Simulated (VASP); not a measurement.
# VASP on Ce3B: levels and jobs varied, part 4 of 5

Aim: see what Ce3B gives as the level of theory, the job and the settings change. The cell is invented: it takes the structure of a Materials Project entry for Ce3Al (space group 221 there), with some of its atoms replaced by other elements, volume scaled by an estimate. It may not be a known or stable phase.

VASP 6.6.1, plane waves and PAW; the level of theory is named at each step.

So far, pressure (GPa): step 2 (relaxation of the start cell, PBE) 0.0209; step 3 (second relaxation, PBE) -0.0476; step 4 (reference run, PBE) -0.0427; step 5 (bands along the symmetry lines (PBE + D2), PBE with D2) -4.10.

The structure was built from a prototype and need not be the compound's stable phase.

**7. Ionic relaxation at fixed cell (LDA, atoms displaced) with a changed input**

This step: LDA, spin-polarised from a ferromagnetic start; plane waves and PAW (Ce, B); invented cell (VASP 6.6.1).

With the cell held (ISIF = 2), the atoms move to where the forces vanish. LDA, the lowest rung, knows the local density alone. Some settings are moved from the usual, to see what they do.

The input, INCAR:

```
SYSTEM = Ce3B
PREC = Accurate
ENCUT = 420
EDIFF = 1E-08
NELM = 100
ISMEAR = 1
SIGMA = 0.1
LREAL = .FALSE.
ALGO = Normal
GGA = CA
ISPIN = 2
MAGMOM = 1 1 1 0
LMAXMIX = 6
LORBIT = 11
LWAVE = .FALSE.
LCHARG = .FALSE.
KPAR = 2
IBRION = 2
NSW = 60
ISIF = 2
EDIFFG = -0.01
BMIX = 3
```

The input, POSCAR:

```
Ce3B
1.0
    4.3673661331      0.0000000000      0.0000000000
    0.0000000000      4.3673661331      0.0000000000
    0.0000000000      0.0000000000      4.3673661331
Ce B
3 1
Direct
    0.4992110000      0.4942330000     -0.0224530000
    0.5011350000      0.0186520000      0.5049810000
    0.0151640000      0.4889140000      0.5007860000
   -0.0075980000      0.0226320000      0.0164810000
```

The input, KPOINTS:

```
Automatic mesh
0
Gamma
1 1 1
0 0 0
```

PAW data sets: Ce and B (PBE family, release 64).

Started as:

```
mpirun -np 2 vasp_std
```

What it wrote:

```text
[banner, memory and clock lines left out]
running    2 mpi-ranks, on    1 nodes
 distrk:  each k-point on    1 cores,    2 groups
 distr:  one band on    1 cores,    1 groups

 POSCAR found type information on POSCAR CeB
 POSCAR found :  2 types and       4 ions
 [... a notice as in an earlier step ...]

 LDA part: xc-table for (Slater(with rela. corr.)+CA(PZ))
 , standard interpolation
 POSCAR, INCAR and KPOINTS ok, starting setup
 FFT: planning ... GRIDC
 FFT: planning ... GRID_SOFT
 FFT: planning ... GRID
 WAVECAR not read
 entering main loop
       N       E                     dE             d eps       ncg     rms          rms(c)
DAV:   1     0.413631721044E+03    0.41363E+03   -0.14265E+04   100   0.173E+03
DAV:   2     0.334026365407E+02   -0.38023E+03   -0.37316E+03   148   0.350E+02
DAV:   3    -0.346124067224E+02   -0.68015E+02   -0.66465E+02   164   0.173E+02
DAV:   4    -0.389296636197E+02   -0.43173E+01   -0.42806E+01   200   0.410E+01
DAV:   5    -0.391260606008E+02   -0.19640E+00   -0.19620E+00   176   0.907E+00    0.197E+01
DAV:   6    -0.334880818907E+02    0.56380E+01   -0.52015E+00   124   0.142E+01    0.115E+01
DAV:   7    -0.343923711624E+02   -0.90429E+00   -0.43044E+01   118   0.189E+01    0.313E+01
DAV:   8    -0.310027763753E+02    0.33896E+01   -0.51058E+01   175   0.245E+01    0.807E+00
DAV:   9    -0.309790072638E+02    0.23769E-01   -0.90321E+00   176   0.161E+01    0.576E+00
DAV:  10    -0.307203912236E+02    0.25862E+00   -0.12999E+00   184   0.673E+00    0.370E+00
DAV:  11    -0.308040331214E+02   -0.83642E-01   -0.14296E+00   192   0.580E+00    0.342E+00
DAV:  12    -0.308422576187E+02   -0.38224E-01   -0.52446E-01   200   0.390E+00    0.336E+00
DAV:  13    -0.308552543578E+02   -0.12997E-01   -0.15619E-01   200   0.235E+00    0.293E+00
DAV:  14    -0.308752130143E+02   -0.19959E-01   -0.52071E-02   192   0.132E+00    0.255E+00
DAV:  15    -0.309754438252E+02   -0.10023E+00   -0.29253E-01   176   0.268E+00    0.365E+00
DAV:  16    -0.309666935032E+02    0.87503E-02   -0.22155E-01   184   0.249E+00    0.246E+00
DAV:  17    -0.309748655570E+02   -0.81721E-02   -0.35009E-02   200   0.110E+00    0.293E+00
DAV:  18    -0.309667995787E+02    0.80660E-02   -0.18440E-02   176   0.811E-01    0.240E+00
DAV:  19    -0.309767960987E+02   -0.99965E-02   -0.10407E-01   184   0.183E+00    0.219E+00
DAV:  20    -0.309488421700E+02    0.27954E-01   -0.11454E-01   168   0.209E+00    0.137E+00
DAV:  21    -0.309476634994E+02    0.11787E-02   -0.13459E-02   184   0.619E-01    0.121E+00
DAV:  22    -0.309400608626E+02    0.76026E-02   -0.12921E-02   168   0.749E-01    0.102E+00
DAV:  23    -0.309410133581E+02   -0.95250E-03   -0.29620E-03   192   0.287E-01    0.986E-01
DAV:  24    -0.309434646194E+02   -0.24513E-02   -0.14228E-03   184   0.236E-01    0.957E-01
DAV:  25    -0.309452273627E+02   -0.17627E-02   -0.51710E-04   160   0.173E-01    0.895E-01
DAV:  26    -0.309483974255E+02   -0.31701E-02   -0.19677E-03   160   0.317E-01    0.782E-01
DAV:  27    -0.309516057011E+02   -0.32083E-02   -0.55953E-03   176   0.540E-01    0.537E-01
DAV:  28    -0.309527820120E+02   -0.11763E-02   -0.27879E-03   192   0.331E-01    0.398E-01
DAV:  29    -0.309533645853E+02   -0.58257E-03   -0.10579E-03   192   0.219E-01    0.328E-01
DAV:  30    -0.309537165306E+02   -0.35195E-03   -0.40372E-03   176   0.452E-01    0.792E-02
DAV:  31    -0.309537472590E+02   -0.30728E-04   -0.54929E-04   192   0.133E-01    0.570E-02
DAV:  32    -0.309537649319E+02   -0.17673E-04   -0.91687E-05   168   0.609E-02    0.319E-02
DAV:  33    -0.309537696450E+02   -0.47131E-05   -0.52381E-05   192   0.443E-02    0.274E-02
DAV:  34    -0.309537728006E+02   -0.31556E-05   -0.20144E-05   176   0.266E-02    0.216E-02
DAV:  35    -0.309537681625E+02    0.46381E-05   -0.21741E-05   168   0.341E-02    0.179E-02
DAV:  36    -0.309537721253E+02   -0.39628E-05   -0.18260E-05   160   0.295E-02    0.956E-03
DAV:  37    -0.309537731528E+02   -0.10275E-05   -0.76045E-06   184   0.186E-02    0.657E-03
DAV:  38    -0.309537733652E+02   -0.21233E-06   -0.19458E-06   192   0.909E-03    0.437E-03
DAV:  39    -0.309537733605E+02    0.47098E-08   -0.59692E-07   184   0.484E-03    0.329E-03
DAV:  40    -0.309537733616E+02   -0.11328E-08   -0.59898E-07   168   0.387E-03    0.215E-03
DAV:  41    -0.309537733600E+02    0.15630E-08   -0.77622E-08   152   0.190E-03
   1 F= -.30953773E+02 E0= -.30948924E+02  d E =-.309538E+02  mag=     5.9328
 curvature:   0.00 expect dE= 0.000E+00 dE for cont linesearch  0.000E+00
 trial: gam= 0.00000 g(F)=  0.741E+00 g(S)=  0.000E+00 ort = 0.000E+00 (trialstep = 0.100E+01)
 search vector abs. value=  0.741E+00
 bond charge predicted
       N       E                     dE             d eps       ncg     rms          rms(c)
DAV:   1    -0.315478316902E+02   -0.59406E+00   -0.85920E+01   132   0.671E+01    0.474E+00
DAV:   2    -0.319559126688E+02   -0.40808E+00   -0.53874E+00   176   0.165E+01    0.475E+00
DAV:   3    -0.319695950549E+02   -0.13682E-01   -0.87112E-01   200   0.571E+00    0.250E+00
DAV:   4    -0.319611829668E+02    0.84121E-02   -0.52414E-01   168   0.362E+00    0.250E+00
DAV:   5    -0.319723714921E+02   -0.11189E-01   -0.60182E-01   168   0.310E+00    0.305E+00
DAV:   6    -0.319395988164E+02    0.32773E-01   -0.33553E-01   168   0.232E+00    0.969E-01
DAV:   7    -0.319413945952E+02   -0.17958E-02   -0.68558E-02   168   0.113E+00    0.979E-01
DAV:   8    -0.319405071967E+02    0.88740E-03   -0.70863E-02   176   0.103E+00    0.817E-01
DAV:   9    -0.319392630143E+02    0.12442E-02   -0.31670E-02   176   0.716E-01    0.367E-01
DAV:  10    -0.319395562300E+02   -0.29322E-03   -0.53337E-03   176   0.354E-01    0.223E-01
DAV:  11    -0.319399613782E+02   -0.40515E-03   -0.35138E-03   176   0.248E-01    0.191E-01
DAV:  12    -0.319400431308E+02   -0.81753E-04   -0.10058E-03   176   0.172E-01    0.138E-01
DAV:  13    -0.319400841876E+02   -0.41057E-04   -0.84121E-04   192   0.134E-01    0.880E-02
DAV:  14    -0.319400958335E+02   -0.11646E-04   -0.37900E-04   184   0.869E-02    0.483E-02
DAV:  15    -0.319400950591E+02    0.77438E-06   -0.18038E-04   184   0.578E-02    0.371E-02
DAV:  16    -0.319400931521E+02    0.19070E-05   -0.51507E-05   192   0.338E-02    0.217E-02
DAV:  17    -0.319400936090E+02   -0.45698E-06   -0.19207E-05   192   0.207E-02    0.141E-02
DAV:  18    -0.319400932615E+02    0.34749E-06   -0.54729E-06   176   0.131E-02    0.124E-02
DAV:  19    -0.319400923426E+02    0.91890E-06   -0.44765E-06   168   0.117E-02    0.450E-03
DAV:  20    -0.319400923957E+02   -0.53091E-07   -0.16456E-06   200   0.530E-03    0.339E-03
DAV:  21    -0.319400924427E+02   -0.46996E-07   -0.26275E-07   192   0.305E-03    0.267E-03
DAV:  22    -0.319400924532E+02   -0.10438E-07   -0.17119E-07   200   0.190E-03    0.142E-03
DAV:  23    -0.319400924608E+02   -0.76543E-08   -0.61471E-08   128   0.149E-03
   2 F= -.31940092E+02 E0= -.31937203E+02  d E =-.986319E+00  mag=     4.9462
[... from here on, the cycles between the ionic steps are left out ...]
   3 F= -.33915210E+02 E0= -.33912180E+02  d E =-.296144E+01  mag=     0.9907
[...]
|     Your highest band is occupied at some k-points! Unless you are          |
   4 F= -.34062138E+02 E0= -.34058086E+02  d E =-.146928E+00  mag=     0.9981
   5 F= -.34282380E+02 E0= -.34277928E+02  d E =-.367170E+00  mag=     1.0055
[...]
|     Your highest band is occupied at some k-points! Unless you are          |
   6 F= -.34552336E+02 E0= -.34548095E+02  d E =-.269956E+00  mag=     1.0053
   7 F= -.35229592E+02 E0= -.35229484E+02  d E =-.947212E+00  mag=     0.9737
   8 F= -.36027534E+02 E0= -.36031987E+02  d E =-.174515E+01  mag=     1.2676
   9 F= -.36107668E+02 E0= -.36114485E+02  d E =-.182529E+01  mag=     1.2132
  10 F= -.36108975E+02 E0= -.36115499E+02  d E =-.182660E+01  mag=     1.2408
  11 F= -.36147881E+02 E0= -.36154693E+02  d E =-.389059E-01  mag=     1.2175
  12 F= -.36189831E+02 E0= -.36197520E+02  d E =-.808558E-01  mag=     1.1468
  13 F= -.36207703E+02 E0= -.36216089E+02  d E =-.178715E-01  mag=     1.1323
  14 F= -.36238406E+02 E0= -.36246818E+02  d E =-.485753E-01  mag=     1.1195
  15 F= -.36240035E+02 E0= -.36248187E+02  d E =-.502034E-01  mag=     1.1206
  16 F= -.36255261E+02 E0= -.36263460E+02  d E =-.152268E-01  mag=     1.1197
  17 F= -.36299703E+02 E0= -.36308185E+02  d E =-.596683E-01  mag=     1.1159
  18 F= -.36368147E+02 E0= -.36376508E+02  d E =-.128112E+00  mag=     1.1093
  19 F= -.36249214E+02 E0= -.36255299E+02  d E =-.917910E-02  mag=     1.1089
  20 F= -.36379287E+02 E0= -.36387303E+02  d E =-.139252E+00  mag=     1.1089
  21 F= -.36424189E+02 E0= -.36432190E+02  d E =-.449022E-01  mag=     1.1157
  22 F= -.36468262E+02 E0= -.36474638E+02  d E =-.889757E-01  mag=     1.1321
  23 F= -.36468709E+02 E0= -.36475351E+02  d E =-.894225E-01  mag=     1.1314
  24 F= -.36483344E+02 E0= -.36492195E+02  d E =-.146350E-01  mag=     1.0680
  25 F= -.36498184E+02 E0= -.36509646E+02  d E =-.294749E-01  mag=     1.0006
  26 F= -.36498300E+02 E0= -.36509761E+02  d E =-.295906E-01  mag=     0.9998
  27 F= -.36500608E+02 E0= -.36511830E+02  d E =-.230806E-02  mag=     0.9939
  28 F= -.36500768E+02 E0= -.36511909E+02  d E =-.246788E-02  mag=     0.9921
  29 F= -.36501511E+02 E0= -.36512633E+02  d E =-.743946E-03  mag=     0.9981
  30 F= -.36501849E+02 E0= -.36512942E+02  d E =-.108126E-02  mag=     1.0061
  31 F= -.36501975E+02 E0= -.36513065E+02  d E =-.125836E-03  mag=     1.0074
  32 F= -.36502035E+02 E0= -.36513122E+02  d E =-.186000E-03  mag=     1.0090
  33 F= -.36502105E+02 E0= -.36513188E+02  d E =-.697899E-04  mag=     1.0054
  34 F= -.36502111E+02 E0= -.36513197E+02  d E =-.765502E-04  mag=     1.0038
 curvature:  -0.91 expect dE=-0.303E-04 dE for cont linesearch -0.138E-07
 trial: gam= 0.15353 g(F)=  0.334E-04 g(S)=  0.000E+00 ort =-0.201E-05 (trialstep = 0.777E+00)
 search vector abs. value=  0.391E-04
 bond charge predicted
       N       E                     dE             d eps       ncg     rms          rms(c)
DAV:   1    -0.365020959146E+02    0.15405E-04   -0.34247E-03   100   0.362E-01    0.268E-02
DAV:   2    -0.365021212138E+02   -0.25299E-04   -0.28497E-04   184   0.168E-01    0.144E-02
DAV:   3    -0.365021232589E+02   -0.20451E-05   -0.33729E-05   200   0.384E-02    0.138E-02
DAV:   4    -0.365021229564E+02    0.30255E-06   -0.72339E-06   184   0.219E-02    0.935E-03
DAV:   5    -0.365021223206E+02    0.63581E-06   -0.46610E-06   192   0.110E-02    0.704E-03
DAV:   6    -0.365021220016E+02    0.31893E-06   -0.37126E-06   176   0.916E-03    0.533E-03
DAV:   7    -0.365021218588E+02    0.14286E-06   -0.28893E-06   176   0.652E-03    0.367E-03
DAV:   8    -0.365021217798E+02    0.78942E-07   -0.68289E-07   184   0.398E-03    0.269E-03
DAV:   9    -0.365021217642E+02    0.15621E-07   -0.57736E-08   112   0.165E-03    0.171E-03
DAV:  10    -0.365021217574E+02    0.67785E-08   -0.44128E-08   104   0.184E-03
  35 F= -.36502122E+02 E0= -.36513217E+02  d E =-.104447E-04  mag=     1.0055
 trial-energy change:   -0.000010  1 .order   -0.000011   -0.000026    0.000005
 step:   0.6580(harm=  0.6609)  dis= 0.00052  next Energy=   -36.502122 (dE=-0.108E-04)
 reached required accuracy - stopping structural energy minimisation
```

The job ended after 4.9 min (2 MPI ranks of AMD EPYC 7R43, shared host; peak memory 0.3 GiB; 9.8 min of CPU time).

Parts of OUTCAR (step 7):

```text
   k-points           NKPTS =      1   k-points in BZ     NKDIM =      1   number of bands    NBANDS=     25

   NELECT =      39.0000    total number of electrons

 E-fermi :   7.7155

 spin component 1
 k-point     1 :       0.0000    0.0000    0.0000
  band No.  band energies     occupation
    ...
     17       6.5326      1.00000
     18       7.4610      1.00094
     19       7.4774      1.00194
     20       7.5546      1.02262
     21       7.7877      0.03296
     22       7.8341     -0.03521
     23       7.9050     -0.01107
     24       7.9197     -0.00698
     25       7.9474     -0.00250
 Fermi energy:         7.7155354314

 spin component 2
 k-point     1 :       0.0000    0.0000    0.0000
  band No.  band energies     occupation
    ...
     15       5.8680      1.00000
     16       6.3278      1.00000
     17       6.6368      1.00000
     18       7.6185      1.02175
     19       7.6234      1.01488
     20       7.8613     -0.02950
     21       7.9181     -0.00736
     22       7.9486     -0.00238
     23       8.0220     -0.00006
     24       8.0431     -0.00002
    ...

  Total      -15.1339922     -7.3648936     -6.3532141      0.0021515      4.6839413      0.0033732
  in kB     -291.0752512   -141.6505455   -122.1927019      0.0413796     90.0872275      0.0648767
  external PRESSURE =    -184.9728328 kB  Pullay stress =       0.0000000 kB

 POSITION                                       TOTAL-FORCE (eV/Angst)
 -----------------------------------------------------------------------------------
      2.19238      1.91915      4.16701        -0.002117      0.001163     -0.003218
      2.19222      4.12797      1.86960         0.001239     -0.005564      0.002055
      0.00849      2.13669      2.06695         0.001703      0.003879      0.003178
      0.00883      0.65761      0.63029        -0.000826      0.000522     -0.002014
 -----------------------------------------------------------------------------------
    total drift:                               -0.000723      0.000037     -0.000146

  FREE ENERGIE OF THE ION-ELECTRON SYSTEM (eV)
  ---------------------------------------------------
  free  energy   TOTEN  =       -36.5021217574 eV

  energy  without entropy=      -36.5354087649  energy(sigma->0) =      -36.51321743

 magnetization (x)
# of ion       s       p       d       f       tot
--------------------------------------------------
    1        0.001  -0.001   0.057   0.205   0.262
    2        0.001  -0.001   0.106   0.254   0.359
    3        0.001  -0.002   0.140   0.100   0.240
    4       -0.003  -0.012   0.000   0.000  -0.015
--------------------------------------------------
tot          0.001  -0.016   0.303   0.559   0.846

[... 5 parts as in an earlier step ...]

[... 7 further parts left out ...]
```

The run converged; its settings lie outside those of the reference runs, so its numbers are set aside.

Settings moved from the usual: EDIFF = 1e-08, BMIX = 3.0 and k-mesh = 1×1×1.

BMIX acts on the way to self-consistency or on speed; a fully converged result doesn't depend on them, though slow mixing can meet EDIFF with the stress still off.

(Continued in part 5 of 5.)

[Lines on the potential files, build, host, timing and source positions are cut from VASP's logs without a mark.]

[Logs are printed without paths, hosts, clocks, repeated set-up lines and the standing remarks that a program may print on its own settings, such as how far it seeks lower states.]

[Hosts, paths, dates, database ids (printed as entryN), source tags and the programs' standing remarks are cut or masked in the printed files.]

[In band tables of VASP the shares of atoms and orbitals are scaled to a sum of 1 inside the atoms' spheres.]
